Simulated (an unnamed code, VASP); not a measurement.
**SrAlZnC6N6 in VASP and in the unnamed code**

Contents of INCAR:

```
SYSTEM = SrAlZnC6N6
PREC = Accurate
ENCUT = 1330
EDIFF = 1E-6
ISMEAR = 0
SIGMA = 0.1
LREAL = Auto
LASPH = .TRUE.
NELM = 120
ALGO = Normal
ISIF = 2
LWAVE = .FALSE.
LCHARG = .FALSE.
GGA = PE
NBANDS = 52
GGA_COMPAT = .FALSE.
```

Contents of KPOINTS:

```
Automatic mesh
0
G
  4 4 4
  0 0 0
```

POSCAR

```
SrAlZnC6N6
1.0
    0.0000000000      5.0525000000      5.0525000000
    5.0525000000      0.0000000000      5.0525000000
    5.0525000000      5.0525000000      0.0000000000
Sr Al Zn C N
1 1 1 6 6
Direct
    0.7500000000      0.7500000000      0.7500000000
    0.0000000000      0.0000000000      0.0000000000
    0.5000000000      0.5000000000      0.5000000000
    0.8144482900      0.1855517100      0.1855517100
    0.1855517100      0.1855517100      0.8144482900
    0.8144482900      0.1855517100      0.8144482900
    0.1855517100      0.8144482900      0.8144482900
    0.8144482900      0.8144482900      0.1855517100
    0.1855517100      0.8144482900      0.1855517100
    0.6986640300      0.3013359700      0.3013359700
    0.3013359700      0.3013359700      0.6986640300
    0.6986640300      0.3013359700      0.6986640300
    0.3013359700      0.6986640300      0.6986640300
    0.6986640300      0.6986640300      0.3013359700
    0.3013359700      0.6986640300      0.3013359700
```

Input for the unnamed code:

```yaml
crystal:
  lattice:
    - [0.0, 5.0525, 5.0525]
    - [5.0525, 0.0, 5.0525]
    - [5.0525, 5.0525, 0.0]
  atoms:
    - { symbol: Sr, position: [0.75, 0.75, 0.75] }
    - { symbol: Al, position: [0.0, 0.0, 0.0] }
    - { symbol: Zn, position: [0.5, 0.5, 0.5] }
    - { symbol: C, position: [0.81444829, 0.18555171, 0.18555171] }
    - { symbol: C, position: [0.18555171, 0.18555171, 0.81444829] }
    - { symbol: C, position: [0.81444829, 0.18555171, 0.81444829] }
    - { symbol: C, position: [0.18555171, 0.81444829, 0.81444829] }
    - { symbol: C, position: [0.81444829, 0.81444829, 0.18555171] }
    - { symbol: C, position: [0.18555171, 0.81444829, 0.18555171] }
    - { symbol: "N", position: [0.69866403, 0.30133597, 0.30133597] }
    - { symbol: "N", position: [0.30133597, 0.30133597, 0.69866403] }
    - { symbol: "N", position: [0.69866403, 0.30133597, 0.69866403] }
    - { symbol: "N", position: [0.30133597, 0.69866403, 0.69866403] }
    - { symbol: "N", position: [0.69866403, 0.69866403, 0.30133597] }
    - { symbol: "N", position: [0.30133597, 0.69866403, 0.30133597] }
basis:
  ecutwfc: 420
kpoints:
  mp_grid: { grid: [4, 4, 4] }
hamiltonian:
  xc: pbe
scf:
  occupations: { method: gaussian, width: 0.1 }
  lower_state_search: "off"
output:
  forces: true
  stress: true
  eigenvalues: true
```

Alike in both runs: task single point; functional PBE; k mesh 4 × 4 × 4; occupations gaussian, width 0.1 eV; no spin polarisation.

```csv
,VASP,unnamed code
version,VASP 6.6.1,unnamed code
potentials or method,"VASP PAW PBE potentials, release 64 (Sr_sv, Al, Zn, C_h, N_h)","scalar-relativistic, plane waves, PAW"
plane-wave cutoff (eV),1330,420
valence electrons in the cell,79,79
```

```tsv
	VASP	unnamed code	unnamed code less VASP
gap on the k mesh at the Fermi level (eV)	none	none	-
pressure (GPa)	10.8	11.0	+0.22
rms of the force components (eV/Å)	0.784	0.787	+0.0033
```

Atom by atom the forces differ by 0.012 eV/Å (rms over components). A gap of «none» marks a metal or a gap that the smearing closes. With one functional, cell and mesh, what is left measures potentials, basis and numerics.

Refining the calculation:

There is a fault in the input of the VASP run above. LREAL = Auto evaluates the projectors on a real-space grid. That approximation is meant to save time in large cells, and LREAL = .FALSE. avoids its error.

So the calculation was run again with this line in the INCAR, and nothing else changed:

```
LREAL = .FALSE.
```

|  | first run | second run |
| --- | --- | --- |
| energy per atom, σ → 0 (eV) | -7.1280 | -7.1258 |
| pressure (GPa) | 10.78 | 10.98 |
| largest force on an atom (eV/Å) | 2.097 | 2.096 |

With the change the energy per atom rises by 0.0022 eV. As far as this setting goes, the second run's values are the better ones. The other settings and the input cell are as before, and weren't tested.

Both runs used VASP 6.6.1, the later one in a build with local bug fixes that don't change this comparison.

The programs were launched with these commands:

- VASP: `mpirun -np 1 vasp_std > vasp.out`
- unnamed code: `dft run input.yaml --threads 1 --pin off --max-ram 2560MiB --backend cpu --events-out ev --progress --plain --runs-dir out`
